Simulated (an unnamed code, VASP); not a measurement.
# Cross-check of Te2Mo between VASP and the unnamed code, part 2 of 2

One calculation is typed for both programs; each brings its own data sets. How far apart do they land? The cell is taken from a series of runs on this material, whose earlier steps may have relaxed, scaled, displaced or heated it; both programs get it as it stands.

VASP 6.6.1 and the unnamed code.

So far: The starting structure; VASP: zone-centre phonons, PBEsol.

## Step 3: unnamed code: zone-centre phonons, PBEsol

Level of this step: the unnamed code beside VASP: Kohn-Sham DFT, plane waves, PBEsol (unnamed code).

The unnamed code runs on its PAW soft_1 files.

The same cell, functional, mesh and smearing now go to the unnamed code, which takes its cutoff from its data sets.

input.yaml reads:

```yaml
crystal:
  lattice:
    - [3.4296028271, 0.0, 0.0]
    - [-1.7148014135, 2.9404219414, 0.0]
    - [0.0, 0.0, 30.424]
  atoms:
    - { symbol: Mo, position: [0.0, 0.0, 0.328687878] }
    - { symbol: Te, position: [0.3343995223, 0.6687990447, 0.3902320432] }
    - { symbol: Te, position: [0.6656004777, 0.3312009553, 0.2671437128] }
  periodic: [true, true, false]
kpoints:
  mp_grid: { grid: [15, 15, 1] }
hamiltonian:
  xc: pbesol
  pseudopotentials: { kind: paw, paw: { folder: soft_1 }, xc_functional: pbe }
scf:
  occupations: { method: methfessel_paxton, width: 0.2 }
output:
  eigenvalues: true
phonons:
  method: dfpt
```

The run is started by

```
$ dft run input.yaml --threads 4 --pin off --max-ram 16384MiB --backend cpu --events-out ev --progress --plain --runs-dir out
```

Numbers of over 12 decimals in the logs are rounded to 6 here.

What it wrote:

```text
Warning: crystal.symmetry: narrowed to the stabiliser of the run's FFT grids — unitary ops 4 → 2. A phonons.method: dfpt run fills in the rows of the dynamical matrix that it does not solve by its symmetry operations, which is exact only for operations that map its FFT grids onto themselves: filled in by any other, the frequencies could depend on the order in which like atoms are typed, or, by more than the grids' own error, on where the crystal sits among the grids' points. Excluded: 2 operations. The run can therefore solve more perturbations, solve them on more k-points, or both, and cost more. [rest of the remark cut]
Engine: dft, aarch64-unknown-linux-gnu
Pseudopotentials: kind: paw
Pseudopotential: Mo, paw, valence charge 14, recommended cutoff 420 eV (normal), soft_1/Mo.paw
Pseudopotential: Te, paw, valence charge 16, recommended cutoff 420 eV (normal), soft_1/Te.paw
Functional definition: PBEsol
  exchange = pbesol_x
  correlation = pbesol_c
Crystal: 3 atoms, lattice volume = 306.810 Å³
Basis set: ecut = 420 eV, 5989 PW (Γ), exchange–correlation on 48×48×432 points (8 copies of the dense FFT grid, shifted against one another)
Bands: 28, of which v1, the nominal top of the filled ones, is band 23 counted from 1 (22 counted from 0)
Symmetry: 4 space group operations
k-points: 64 of 225 (irreducible under 2 space group operations, time reversal used)
Non-local potential: Mo, projectors of the file, l = 0: 3, l = 1: 2, l = 2: 2, l = 3: 1
Non-local potential: Te, projectors of the file, l = 0: 2, l = 1: 2, l = 2: 2, l = 3: 1
PAW form: soft (Blöchl's): semilocal exchange-correlation on the pseudo side does not see the compensation charge
PAW frozen core: Mo, regenerated for the run's functional, and the local potential with it (the file was generated under x = pbe(κ = 0.804, μ = 0.219515), c = pbe(β = 0.066725))
PAW frozen core: Te, regenerated for the run's functional, and the local potential with it (the file was generated under x = pbe(κ = 0.804, μ = 0.219515), c = pbe(β = 0.066725))
PAW one-centre angular grid: Mo, 590 points (default); XC on 64 Gauss nodes
PAW one-centre angular grid: Te, 590 points (default); XC on 64 Gauss nodes
Initial density: superposition of atomic densities (neutral atoms: chi_scale 0, normalization atom)
Initial wavefunctions: pseudopotential atomic-orbital guess
Functional: x = pbesol(κ = 0.804, μ = 0.123457), c = pbesol(β = 0.046)
SCF iter   1: F=—  HF=-18701.699402 eV  |F-HF|=—  |Δ(HF+E_count)|=         —  Δρ=2.36e-2  dr2=2.35e0  ethr=3.10e-3  ⟨swp⟩=15.8  Hψ=13898  notcnv=0
preconditioner: auto → LDOS  [metal: Δε(μ)=0.011 eV  Ē_g=7.771 eV  σ=0.200 eV  W_gap=0.05  n_scr=18 (ndim 8)  ℏωp=9.0 eV  f_vac=0.735  D(μ)=0.73/eV (n_scr^D=6)  β→1.0]
SCF iter   2: F=—  HF=-18701.671710 eV  |F-HF|=—  |Δ(HF+E_count)|=   2.77e-2  S|Δr|=    0.00e0  Δρ=2.45e-2  dr2=2.72e0  ethr=3.10e-3  ⟨swp⟩=4.4  Hψ=5089  notcnv=0  defer=7
SCF iter   3: F=—  HF=-18700.991611 eV  |F-HF|=—  |Δ(HF+E_count)|=   6.80e-1  S|Δr|=    0.00e0  Δρ=3.67e-3  dr2=7.65e-2  ethr=3.10e-3  ⟨swp⟩=3.9  Hψ=4949  notcnv=0  defer=10
SCF iter   4: F=—  HF=-18700.978930 eV  |F-HF|=—  |Δ(HF+E_count)|=   1.27e-2  S|Δr|=    0.00e0  Δρ=8.48e-4  dr2=8.49e-3  ethr=1.66e-4  ⟨swp⟩=2.7  Hψ=3062  notcnv=0  defer=6
SCF iter   5: F=—  HF=-18700.977229 eV  |F-HF|=—  |Δ(HF+E_count)|=   1.70e-3  S|Δr|=    0.00e0  Δρ=2.29e-4  dr2=2.45e-4  ethr=1.85e-5  ⟨swp⟩=4.1  Hψ=4312  notcnv=0  defer=6
SCF iter   6: F=—  HF=-18700.977265 eV  |F-HF|=—  |Δ(HF+E_count)|=   3.57e-5  S|Δr|=    0.00e0  Δρ=5.62e-5  dr2=5.65e-6  ethr=5.33e-7  ⟨swp⟩=3.6  Hψ=3849  notcnv=0  defer=6
SCF iter   7: F=—  HF=-18700.977276 eV  |F-HF|=—  |Δ(HF+E_count)|=   1.14e-5  S|Δr|=    0.00e0  Δρ=9.66e-6  dr2=1.94e-7  ethr=1.23e-8  ⟨swp⟩=3.6  Hψ=4177  notcnv=0  defer=6
SCF iter   8: F=—  HF=-18700.977264 eV  |F-HF|=—  |Δ(HF+E_count)|=   1.20e-5  S|Δr|=    0.00e0  Δρ=1.60e-6  dr2=7.00e-9  ethr=4.22e-10  ⟨swp⟩=3.9  Hψ=4295  notcnv=0  defer=6
SCF iter   9: F=—  HF=-18700.977264 eV  |F-HF|=—  |Δ(HF+E_count)|=   1.42e-8  S|Δr|=    0.00e0  Δρ=2.68e-7  dr2=6.20e-10  ethr=1.52e-11  ⟨swp⟩=3.6  Hψ=4185  notcnv=0  defer=6
SCF iter  10: F=—  HF=-18700.977264 eV  |F-HF|=—  |Δ(HF+E_count)|=   1.44e-9  S|Δr|=    0.00e0  Δρ=5.49e-8  dr2=1.58e-11  ethr=1.35e-12  ⟨swp⟩=3.1  Hψ=3286  notcnv=0  defer=6
SCF iter  11: F=-18700.977264 eV  HF=-18700.977264 eV  |F-HF|=1.46e-11  |Δ(HF+E_count)|=  1.93e-10  S|Δr|=    0.00e0  Δρ=1.45e-8  dr2=6.69e-13  ethr=1.00e-12  ⟨swp⟩=16.7  Hψ=14631  notcnv=0
SCF 1 converged in 11 iterations: F = -18700.977264 eV  dr2 = 6.69e-13
  greatest PAW one-centre occupation: 0.998 electrons in one spin orbital (limit 2), on the Mo atom at site 0 (counted from 0), in its partial waves of l = 0
DFPT response loops at Γ: preconditioner auto → none (partly filled bands, converged f_vac=0.739); β = 0.50; Broyden in place of MSR1
SCF converged after 11 iterations
Stability not checked: this state was not tested for a lower state beside it, because cold or Methfessel-Paxton smearing, or corrected tetrahedra, fill the levels in a way that the test cannot read (fill_not_monotonic; see scf.lower_state_search)
Free energy (F): -18700.977264 eV
Harris-Foulkes:  -18700.977264 eV  (|F-HF|=1.46e-11)
Internal energy: -18700.982371 eV  (E = F + TS)
E sigma→0 (E₀):  -18700.978541 eV
Entropy (-TS):   0.005107 eV (1.702 meV/atom)
Fermi energy:    -4.249209 eV
--- Per-component energies (eV) ---
  E_band       = -1362.860930
  E_kinetic    = 769.745981
  E_local      = -112305.039549  (includes V_loc(G=0)·N_el)
  E_nonlocal   = 289.123579
  E_hartree    = 55631.269964
  E_xc         = -418.774838
  E_vxc        = -423.726251  (∫ρ·V_xc dr)
  E_paw        = -12343.013523  (= ΣΔE_a)
  E_vpaw       = -955.504724  (= ΣTr[D̂ρ^β])
  E_aug_tail   = 0.000217  (compensation charges beyond the density's cutoff)
  E_ewald      = 49674.746875
  E_core_change = 0.958922  (= ΣΔE_core)
  E_smearing   = 0.005107  (= −TS)
  E_closure    = 0.000000  (closes the sum)
  Σ components = -18700.977264   (vs F -18700.977264, Δ=0.00e0)
--- Band table (eV; the first three rows and the last of 64) ---
  k-point 0: bands = [... 19 lower, -6.5456, -5.7886, -4.9807, -4.9030, -2.4797, -2.3749, -0.6791, -0.4397, ... 1 higher]
  k-point 1: bands = [... 19 lower, -6.4397, -5.7825, -5.0661, -5.0130, -2.7259, -2.4711, -0.8184 (-0.8185°), -0.5801, ... 1 higher]
  k-point 2: bands = [... 19 lower, -6.3789, -5.8613, -5.3286, -5.2469, -3.3288, -2.5096, -1.7104, -0.7695, ... 1 higher]
  k-point 63: bands = [... 19 lower, -7.8257, -7.5598, -6.7565, -4.4813, -4.1143, -3.0429, -2.8207, -1.1290, ... 1 higher]
  ° read free of the cell's end (the report's vacuum.weakly_bound_levels)
--- Phonons (Γ-DFPT): 9 representative perturbations + reference, on 64 of 225 k-points (Σ response iterations 37) ---
  ASR residual: 1.147e-4 → 0.000e0 eV/Å²; symmetrization residual: 5.572e-5 eV/Å²
  The last average, over the group as it would stand without the narrowing to the FFT grids, took up to 6.299e-6 eV/Å² of the zone centre's force constants
  ASR residual per site (eV/Å²): 1.15e-4 4.19e-5 4.86e-5
  Γ frequencies (cm⁻¹): 0.00 0.00 0.00 112.40 112.84 163.79 180.92 183.09 248.42
  non-analytic LO–TO correction: not included (Born effective charges unavailable; polar crystals: no LO–TO splitting at Γ)
```

It took 2.6 min on 4 threads of Arm Neoverse V1, shared host; peak memory 2 GiB.

## Step 4: Comparison

Known differences besides the potentials themselves: the unnamed code cuts the interaction across the vacuum, VASP repeats the sheet with a dipole correction (LDIPOL); the data sets hold 46 valence electrons in the unnamed code (on its PAW soft_1 files) and 26 in VASP; the cutoff is 420 eV in the unnamed code and 500 eV in VASP; the unnamed code makes its cores anew for this functional, VASP keeps those of its PBE data sets. Total energies have different zeros and are not compared.

Both answers:

```
                              quantity  unnamed   VASP  difference
frequency 1 of the sorted lists (cm⁻¹)     0.0  -122.5      +122.5
```

That frequency is where the two lists differ most. Here are all the zone-centre modes by rising frequency (cm⁻¹; imaginary ones negative). Three are rigid translations and should lie at zero:

```
program                                                       modes
 unnamed    0.0, 0.0, 0.0, 112.4, 112.8, 163.8, 180.9, 183.1, 248.4
   VASP  -122.5, 0.0, 0.0, 112.5, 112.8, 164.3, 181.1, 183.1, 361.4
```

Not compared: the zone-centre modes one by one (VASP has an acoustic mode far from zero). Where the cell holds vacuum, a pressure given here is an average over it and none of the material.

## Step 5: Results

* difference in frequency 1 of the sorted lists (zone-centre phonons, PBEsol): 123 cm⁻¹

**Reading.** The difference in frequency 1 of the sorted lists is 123 cm⁻¹ (zone-centre phonons, PBEsol). The data sets hold unlike numbers of valence electrons (46 in the unnamed code and 26 in VASP), so part of the differences may come from the potentials. What causes the difference of the zone-centre phonons, PBEsol pair stays open here. How closely two codes agree says nothing of how well the functional describes the real material.

## A fault in the set-up: the dipole correction in a response run

The run discussed here is shown in an earlier part, not in this one.

The input of VASP's phonon run of Te2Mo at PBEsol combines linear response (IBRION = 8) with the dipole correction (LDIPOL). VASP doesn't warn of that, but in this version the combination can spoil the modes that move atoms along the normal. The modes show it: a free slab can be moved in any direction at no cost, so three of them must be zero, yet only two lie within 10 cm⁻¹ of zero.

The rerun leaves the dipole correction out. Changes to INCAR:

```diff
-LDIPOL = .TRUE.
-IDIPOL = 3
-DIPOL = 0.5 0.5 0.329
-LVHAR = .TRUE.
-KPAR = 2
+KPAR = 16
```

KPAR shares the k points among the ranks. The runs side by side:

| run | LDIPOL |
| --- | --- |
| first run | on |
| rerun | off |
| finite displacements | on |

The modes in cm⁻¹, with imaginary ones negative and each column sorted, so that a row need not be the same vibration throughout:

| no. | first run | rerun | finite displacements | unnamed code, unchanged |
| --- | --- | --- | --- | --- |
| 1 | -122.5 | -0.1 | 0.0 | 0.0 |
| 2 | 0.0 | 0.0 | 0.0 | 0.0 |
| 3 | 0.0 | 0.0 | 0.0 | 0.0 |
| 4 | 112.5 | 112.5 | 112.4 | 112.4 |
| 5 | 112.8 | 112.8 | 112.8 | 112.8 |
| 6 | 164.3 | 164.3 | 164.2 | 163.8 |
| 7 | 181.1 | 181.1 | 181.0 | 180.9 |
| 8 | 183.1 | 183.1 | 183.1 | 183.1 |
| 9 | 361.4 | 251.0 | 249.4 | 248.4 |

Finite displacements (IBRION = 6) are an independent check, and do work with the dipole correction. Row by row, the rerun and that check differ by at most 1.7 cm⁻¹. Differences are taken before rounding. The first run was on 2 MPI ranks of Intel Xeon Platinum 8488C (Sapphire Rapids), shared host. The new runs used another build of VASP 6.6.1, on 16 MPI ranks of AMD EPYC (Zen 3) in a virtual machine, shared host.

Row by row, the first run and the rerun differ most at no. 1 (-122.5 against -0.1 cm⁻¹) and no. 9 (361.4 against 251.0 cm⁻¹). Row by row, the rerun and the unnamed code differ by at most 2.7 cm⁻¹. The new values replace the first ones. The other numbers above are still those of the first settings.

[Lines on the potential files, build, host, timing and source positions are cut from VASP's logs without a mark.]

[Logs are printed without paths, hosts, clocks, repeated set-up lines and the standing remarks that a program may print on its own settings, such as how far it seeks lower states.]

[Hosts, paths, dates, database ids (printed as entryN), source tags and the programs' standing remarks are cut or masked in the printed files.]

[VASP runs that did not converge can be left out without a line of their own.]
